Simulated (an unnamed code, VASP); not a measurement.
# Cross-check of Ge between VASP and the unnamed code, part 2 of 2

Wanted: the spread between two codes on one cell, functional and k mesh. The cell is taken from a series of runs on this material, whose earlier steps may have relaxed, scaled, displaced or heated it; both programs get it as it stands.

VASP 6.6.1 and the unnamed code.

So far: Set-up; VASP: zone-centre phonons, PBE, pair 1; the unnamed code: zone-centre phonons, PBE, pair 1.

### Step 4. Comparison

Known differences besides the potentials themselves: the unnamed code cuts the interaction across the vacuum, VASP repeats the sheet with a dipole correction (LDIPOL); the cutoff is 420 eV in the unnamed code and 500 eV in VASP. Total energies have different zeros and are not compared.

Both answers:

```tsv
quantity	unnamed code	VASP	difference
optical mode 1 (cm⁻¹)	150.4	150.6	-0.11 %
optical mode 2 (cm⁻¹)	257.9	258.6	-0.30 %
optical mode 3 (cm⁻¹)	266.7	266.5	+0.09 %
```

Modes are paired by rising frequency, not by their patterns, so a pair may set unlike modes beside each other; they are those without the splitting of longitudinal modes. Where the cell holds vacuum, a pressure given here is an average over it and none of the material.

### Step 5. The unnamed code: zone-centre phonons, PBE, pair 2

Second derivatives magnify differences that forces hide, and they need a tight electronic threshold.

The cell is taken from a series of runs on this material, whose earlier steps may have relaxed, scaled, displaced or heated it; both programs get it as it stands.

File input.yaml:

```yaml
crystal:
  lattice:
    - [4.1648112454, 0.0, 0.0]
    - [-2.0824056227, 3.6068323405, 0.0]
    - [0.0, 0.0, 25.16]
  atoms:
    - { symbol: Ge, position: [0.3333333333, 0.6666666667, 0.4100813752] }
    - { symbol: Ge, position: [0.6666666667, 0.3333333333, 0.3848311844] }
  periodic: [true, true, false]
kpoints:
  mp_grid: { grid: [12, 12, 1] }
hamiltonian:
  xc: pbe
  pseudopotentials: { kind: paw, paw: { folder: soft_1 } }
scf:
  occupations: { method: methfessel_paxton, width: 0.2 }
output:
  eigenvalues: true
phonons:
  method: dfpt
```

Started as:

```sh
$ dft run input.yaml --threads 4 --pin off --max-ram 16384MiB --backend cpu --events-out ev --progress --plain --runs-dir out
```

Numbers of over 12 decimals in the logs are rounded to 6 here.

The program printed:

```text
[...]
Crystal: 2 atoms, lattice volume = 377.948 Å³
Basis set: ecut = 420 eV, 7315 PW (Γ), exchange–correlation on 60×60×360 points (8 copies of the dense FFT grid, shifted against one another)
Bands: 18, of which v1, the nominal top of the filled ones, is band 14 counted from 1 (13 counted from 0)
Symmetry: 12 space group operations
[...]
k-point 2: bands = [... 10 lower, -15.2010, -8.6421, -6.4933, -5.6427, -3.0478, -2.0087, -0.8421, 0.0327]
  k-point 42: bands = [... 10 lower, -13.7242, -11.5399, -7.6207, -5.4188, -3.4944, -0.5205, 0.2149, 0.4796]
[...]
ASR residual: 7.401e-6 → 0.000e0 eV/Å²; symmetrization residual: 1.914e-5 eV/Å²
[...]
ASR residual per site (eV/Å²): 7.03e-6 7.40e-6
  Γ frequencies (cm⁻¹): 0.00 0.00 0.00 154.48 258.03 258.03
[...]
[key lines of the parts left out:]
SCF converged after 9 iterations
Free energy (F): -8588.979813 eV
Fermi energy:    -4.530299 eV
```

The job ended after 32 s (4 threads of Arm Neoverse V2, shared host; peak memory 1.4 GiB).

### Step 6. VASP: zone-centre phonons, PBE, pair 2

The same cell, functional, mesh and smearing now go to VASP, with its own data sets.

File INCAR:

```
SYSTEM = Ge
PREC = Accurate
ENCUT = 500
EDIFF = 1E-08
NELM = 120
ISMEAR = 1
SIGMA = 0.2
LREAL = .FALSE.
ALGO = Normal
GGA = PE
NBANDS = 20
LORBIT = 11
LWAVE = .FALSE.
LCHARG = .FALSE.
ISIF = 2
LDIPOL = .TRUE.
IDIPOL = 3
DIPOL = 0.5 0.5 0.397
LVHAR = .TRUE.
IBRION = 8
LASPH = .TRUE.
GGA_COMPAT = .FALSE.
NELMDL = -8
KPAR = 2
```

File POSCAR:

```
Ge
1.0
    4.1648112454      0.0000000000      0.0000000000
   -2.0824056227      3.6068323405      0.0000000000
    0.0000000000      0.0000000000     25.1600000000
Ge
2
Direct
    0.3333333334      0.6666666668      0.4100813752
    0.6666666668      0.3333333334      0.3848311844
```

File KPOINTS:

```
Automatic mesh
0
Gamma
12 12 1
0 0 0
```

Potentials, in the order of the species: Ge_d (PBE family, release 64).

Started as:

```sh
$ mpirun -np 2 vasp_std
```

The program printed:

```text
[... set-up lines as in an earlier step ...]
 entering main loop
       N       E                     dE             d eps       ncg     rms          rms(c)
DAV:   1     0.153137945481E+03    0.15314E+03   -0.13741E+04   912   0.136E+03
DAV:   2     0.833067886290E+01   -0.14481E+03   -0.14210E+03  1024   0.259E+02
DAV:   3    -0.742915485946E+01   -0.15760E+02   -0.15715E+02   988   0.109E+02
DAV:   4    -0.812180271323E+01   -0.69265E+00   -0.69219E+00   968   0.269E+01
[...]
DAV:  23    -0.803319356097E+01   -0.54952E-06   -0.56887E-09   740   0.689E-04    0.847E-05
DAV:  24    -0.803319405924E+01   -0.49827E-06   -0.11175E-08   696   0.500E-04    0.648E-05
DAV:  25    -0.803319406448E+01   -0.52423E-08    0.55578E-10   736   0.264E-04
   1 F= -.80331941E+01 E0= -.80329835E+01  d E =-.631768E-03
 Linear response reoptimize wavefunctions to high precision
DAV:   1    -0.803319409278E+01   -0.28297E-07    0.23991E-10   708   0.115E-04
DAV:   2    -0.803319409279E+01   -0.18190E-10    0.72842E-10   668   0.674E-05
 Linear response DOF=           2
 Linear response progress:
[...]
RMM:  17    -0.194766603500E+00    0.17218E-08   -0.14784E-07  6075   0.612E-05    0.920E-07
RMM:  18    -0.194766607255E+00   -0.37545E-08   -0.12237E-07  6111   0.573E-05    0.748E-07
RMM:  19    -0.194766608670E+00   -0.14154E-08   -0.84161E-08  6212   0.549E-05    0.615E-07
 first order change of Fermi-energy  -0.48757E-04
 force on displaced ion       1 direction 1 :  -8.808  -0.001  -0.000
 Linear response progress:
  Degree of freedom:   2/  2
       N       E                     dE             d eps       ncg     rms          rms(c)
RMM:   1    -0.202980890161E+00   -0.20298E+00    0.84577E+00   772   0.506E+01
RMM:   2    -0.200103699306E+00    0.28772E-02   -0.48707E-02  1242   0.430E+00    0.229E-01
RMM:   3    -0.196742364196E+00    0.33613E-02   -0.17722E-02  1298   0.134E+00    0.583E-02
RMM:   4    -0.197039093714E+00   -0.29673E-03   -0.24810E-03  1328   0.498E-01    0.427E-02
[...]
RMM:  21    -0.197595885582E+00   -0.27889E-07    0.31420E-09  1540   0.644E-05    0.911E-07
RMM:  22    -0.197595911018E+00   -0.25436E-07   -0.75663E-09  1482   0.513E-05    0.454E-07
RMM:  23    -0.197595917722E+00   -0.67043E-08   -0.26033E-09  1513   0.487E-05    0.353E-07
 first order change of Fermi-energy   0.26574E+00
 force on displaced ion       1 direction 3 :  -0.000  -0.000  -3.100
 Linear response finished
```

OUTCAR, selected parts (step 6):

```text
  Total       -1.4414265     -1.4414265     -0.0284863      0.0000000      0.0000000      0.0000000
  in kB       -6.1104213     -6.1104213     -0.1207577      0.0000000      0.0000000      0.0000000
  external PRESSURE =      -4.1138668 kB  Pullay stress =       0.0000000 kB

 POSITION                                       TOTAL-FORCE (eV/Angst)
 -----------------------------------------------------------------------------------
      0.00000      2.40455     10.31765         0.000000     -0.000000     -0.000271
      2.08241      1.20228      9.68235        -0.000000      0.000000      0.000271
 -----------------------------------------------------------------------------------
    total drift:                               -0.000000     -0.000000     -0.000162

[... 2 further parts left out ...]
```

### Step 7. Comparison

Both answers:

```tsv
quantity	unnamed code	VASP	difference
optical mode 1 (cm⁻¹)	154.5	152.4	+1.38 %
optical mode 2 to 3 (cm⁻¹)	258.0	256.8	+0.46 %
```

Modes are paired by rising frequency, not by their patterns, so a pair may set unlike modes beside each other; they are those without the splitting of longitudinal modes. Where the cell holds vacuum, a pressure given here is an average over it and none of the material.

### Step 8. VASP: zone-centre phonons, PBE, pair 3

Second derivatives magnify differences that forces hide, and they need a tight electronic threshold.

INCAR is that of step 6.

File POSCAR:

```
Ge
1.0
    4.2052463060      0.0000000000      0.0000000000
   -2.1026231530      3.6418501302      0.0000000000
    0.0000000000      0.0000000000     25.1600000000
Ge
2
Direct
    0.3333333334      0.6666666668      0.4099355418
    0.6666666668      0.3333333334      0.3849770178
```

KPOINTS is that of step 6.

Started as:

```sh
$ mpirun -np 2 vasp_std
```

The program printed:

```text
[... set-up lines as in an earlier step ...]
 entering main loop
       N       E                     dE             d eps       ncg     rms          rms(c)
DAV:   1     0.150962361857E+03    0.15096E+03   -0.13598E+04   920   0.133E+03
DAV:   2     0.735781636867E+01   -0.14360E+03   -0.14086E+03  1052   0.260E+02
DAV:   3    -0.737426361040E+01   -0.14732E+02   -0.14688E+02   960   0.107E+02
DAV:   4    -0.807640004960E+01   -0.70214E+00   -0.70143E+00   988   0.267E+01
[...]
DAV:  25    -0.800157661030E+01   -0.17001E-07    0.99011E-10   656   0.130E-04    0.111E-05
DAV:  26    -0.800157662456E+01   -0.14266E-07    0.90665E-10   648   0.965E-05    0.232E-06
DAV:  27    -0.800157662629E+01   -0.17326E-08    0.10941E-09   644   0.582E-05
   1 F= -.80015766E+01 E0= -.80014752E+01  d E =-.304323E-03
 Linear response reoptimize wavefunctions to high precision
DAV:   1    -0.800157662626E+01    0.32742E-10    0.11115E-09   616   0.400E-05
DAV:   2    -0.800157662633E+01   -0.65484E-10    0.11143E-09   552   0.289E-05
[...]
RMM:  16    -0.194939923100E+00   -0.16865E-07   -0.20344E-07  6052   0.278E-05    0.818E-07
RMM:  17    -0.194939903222E+00    0.19878E-07   -0.15168E-07  5291   0.188E-05    0.175E-06
RMM:  18    -0.194939908157E+00   -0.49349E-08   -0.98559E-08  4819   0.139E-05    0.124E-06
 first order change of Fermi-energy  -0.48241E-04
 force on displaced ion       1 direction 1 :  -8.297   0.000  -0.000
 Linear response progress:
  Degree of freedom:   2/  2
       N       E                     dE             d eps       ncg     rms          rms(c)
RMM:   1    -0.202540986675E+00   -0.20254E+00    0.83630E+00   772   0.502E+01
RMM:   2    -0.200021594257E+00    0.25194E-02   -0.48445E-02  1231   0.422E+00    0.224E-01
RMM:   3    -0.196739812377E+00    0.32818E-02   -0.17528E-02  1297   0.132E+00    0.581E-02
RMM:   4    -0.196953324144E+00   -0.21351E-03   -0.23367E-03  1315   0.489E-01    0.412E-02
[...]
RMM:  21    -0.197497177090E+00   -0.43142E-07   -0.56285E-09  1565   0.304E-05    0.812E-07
RMM:  22    -0.197497205823E+00   -0.28733E-07   -0.60673E-09  1474   0.128E-05    0.314E-07
RMM:  23    -0.197497210386E+00   -0.45627E-08   -0.40231E-09  1450   0.797E-06    0.228E-07
 first order change of Fermi-energy  -0.21844E+00
 force on displaced ion       1 direction 3 :  -0.000  -0.000  -3.557
 Linear response finished
```

OUTCAR, selected parts (step 8):

```text
  Total       -1.8896713     -1.8896713     -0.0278093     -0.0000000      0.0000000     -0.0000000
  in kB       -7.8572886     -7.8572886     -0.1156317     -0.0000000      0.0000000     -0.0000000
  external PRESSURE =      -5.2767363 kB  Pullay stress =       0.0000000 kB

 POSITION                                       TOTAL-FORCE (eV/Angst)
 -----------------------------------------------------------------------------------
      0.00000      2.42790     10.31398         0.000000      0.000000      0.002314
      2.10262      1.21395      9.68602        -0.000000      0.000000     -0.002314
 -----------------------------------------------------------------------------------
    total drift:                               -0.000001      0.000000     -0.000057

[... 1 part as in an earlier step ...]

[... 1 further part left out ...]
```

### Step 9. The unnamed code: zone-centre phonons, PBE, pair 3

The same cell, functional, mesh and smearing now go to the unnamed code, which takes its cutoff from its data sets.

The cell is taken from a series of runs on this material, whose earlier steps may have relaxed, scaled, displaced or heated it; both programs get it as it stands.

input.yaml, the sections that differ from step 5:

```yaml
crystal:
  lattice:
    - [4.205246306, 0.0, 0.0]
    - [-2.102623153, 3.6418501302, 0.0]
    - [0.0, 0.0, 25.16]
  atoms:
    - { symbol: Ge, position: [0.3333333333, 0.6666666667, 0.4099355418] }
    - { symbol: Ge, position: [0.6666666667, 0.3333333333, 0.3849770178] }
  periodic: [true, true, false]
# kpoints, hamiltonian, scf, output, phonons: as in step 5
```

Started as:

```sh
$ dft run input.yaml --threads 4 --pin off --max-ram 16384MiB --backend cpu --events-out ev --progress --plain --runs-dir out
```

The program printed:

```text
[...]
Crystal: 2 atoms, lattice volume = 385.322 Å³
Basis set: ecut = 420 eV, 7399 PW (Γ), exchange–correlation on 60×60×360 points (8 copies of the dense FFT grid, shifted against one another)
Bands: 18, of which v1, the nominal top of the filled ones, is band 14 counted from 1 (13 counted from 0)
Symmetry: 12 space group operations
[...]
k-point 2: bands = [... 10 lower, -15.1145, -8.7074, -6.4586, -5.6745, -3.1973, -2.0134, -0.9462, -0.0763]
  k-point 42: bands = [... 10 lower, -13.6782, -11.5489, -7.5811, -5.3958, -3.5154, -0.7006, 0.1143, 0.4510]
[...]
ASR residual: 2.525e-5 → 0.000e0 eV/Å²; symmetrization residual: 2.165e-5 eV/Å²
[...]
ASR residual per site (eV/Å²): 2.52e-5 2.45e-5
  Γ frequencies (cm⁻¹): 0.00 0.00 0.00 163.15 248.96 248.96
[...]
[key lines of the parts left out:]
SCF converged after 9 iterations
Free energy (F): -8588.948320 eV
Fermi energy:    -4.537748 eV
```

The job ended after 30 s (4 threads of Arm Neoverse V2, shared host; peak memory 1.4 GiB).

### Step 10. Side by side

The two programs side by side:

```tsv
quantity	unnamed code	VASP	difference
optical mode 1 (cm⁻¹)	163.2	163.2	-0.05 %
optical mode 2 to 3 (cm⁻¹)	249.0	249.3	-0.13 %
```

Modes are paired by rising frequency, not by their patterns, so a pair may set unlike modes beside each other; they are those without the splitting of longitudinal modes. Where the cell holds vacuum, a pressure given here is an average over it and none of the material.

### Step 11. Results

```
r.m.s. difference of the optical zone-centre modes, each program's sorted by frequency (zone-centre phonons, PBE, pair 1) : 0.48 cm⁻¹
r.m.s. difference of the optical zone-centre modes, each program's sorted by frequency (zone-centre phonons, PBE, pair 2) : 1.5 cm⁻¹
difference in optical mode 1 (zone-centre phonons, PBE, pair 2)                                                           : +1.4 %
r.m.s. difference of the optical zone-centre modes, each program's sorted by frequency (zone-centre phonons, PBE, pair 3) : 0.27 cm⁻¹
```

**Reading.** The r.m.s. difference of the optical zone-centre modes, each program's sorted by frequency is 0.48 cm⁻¹ (zone-centre phonons, PBE, pair 1). Among the rows given in per cent, the largest difference of the zone-centre phonons, PBE, pair 2 pair is in optical mode 1, +1.4 %. How closely two codes agree says nothing of how well the functional describes the real material.

### Rerun: the dipole correction in a response run

The input of VASP's phonon run in step 6 combines linear response (IBRION = 8) with the dipole correction (LDIPOL). VASP doesn't warn of that, but in this version the combination can spoil the modes that move atoms along the normal.

The rerun leaves the dipole correction out. Changes to INCAR:

```diff
-LDIPOL = .TRUE.
-IDIPOL = 3
-DIPOL = 0.5 0.5 0.397
-LVHAR = .TRUE.
-KPAR = 2
+KPAR = 4
```

KPAR shares the k points among the ranks. Before and after:

| run | LDIPOL |
| --- | --- |
| first run | on |
| rerun | off |
| finite displacements | on |

The modes in cm⁻¹, with imaginary ones negative and each column sorted, so that a row need not be the same vibration throughout:

| no. | first run | rerun | finite displacements | unnamed code, unchanged |
| --- | --- | --- | --- | --- |
| 1 | 0.0 | 0.0 | 0.0 | 0.0 |
| 2 | 0.0 | 0.0 | 0.0 | 0.0 |
| 3 | 0.0 | 0.0 | 0.0 | 0.0 |
| 4 | 152.4 | 151.4 | 152.9 | 154.5 |
| 5 | 256.8 | 256.8 | 257.6 | 258.0 |
| 6 | 256.8 | 256.8 | 257.6 | 258.0 |

Finite displacements (IBRION = 6) are an independent check, and do work with the dipole correction. Row by row, the rerun and that check differ by at most 1.6 cm⁻¹. The first run was on 2 MPI ranks of Intel Xeon Platinum 8375C at 2.90GHz (Ice Lake), shared host. The new runs used another build of VASP 6.6.1, on 4 MPI ranks of AMD EPYC (Zen 5) in a virtual machine, shared host.

Other runs of this study shared this setting, and were rerun too (modes are numbered from the lowest):

| run | quantity | first | rerun |
| --- | --- | --- | --- |
| PBE phonon run, first cell vector 4.044 Å | mode 4 (cm⁻¹) | 150.6 | 149.6 |
|  | mode 5 (cm⁻¹) | 258.6 | 258.5 |
| PBE phonon run, first cell vector 4.205 Å (step 8) | mode 4 (cm⁻¹) | 163.2 | 162.3 |
|  | mode 5 (cm⁻¹) | 249.3 | 249.3 |

Row by row, the first run and the rerun differ by at most 1.0 cm⁻¹. Row by row, the rerun and the unnamed code differ by at most 3.1 cm⁻¹. The other numbers above are still those of the first settings.

[Lines on the potential files, build, host, timing and source positions are cut from VASP's logs without a mark.]

[Logs are printed without paths, hosts, clocks, repeated set-up lines and the standing remarks that a program may print on its own settings, such as how far it seeks lower states.]

[Hosts, paths, dates, database ids (printed as entryN), source tags and the programs' standing remarks are cut or masked in the printed files.]

[VASP runs that did not converge can be left out without a line of their own.]
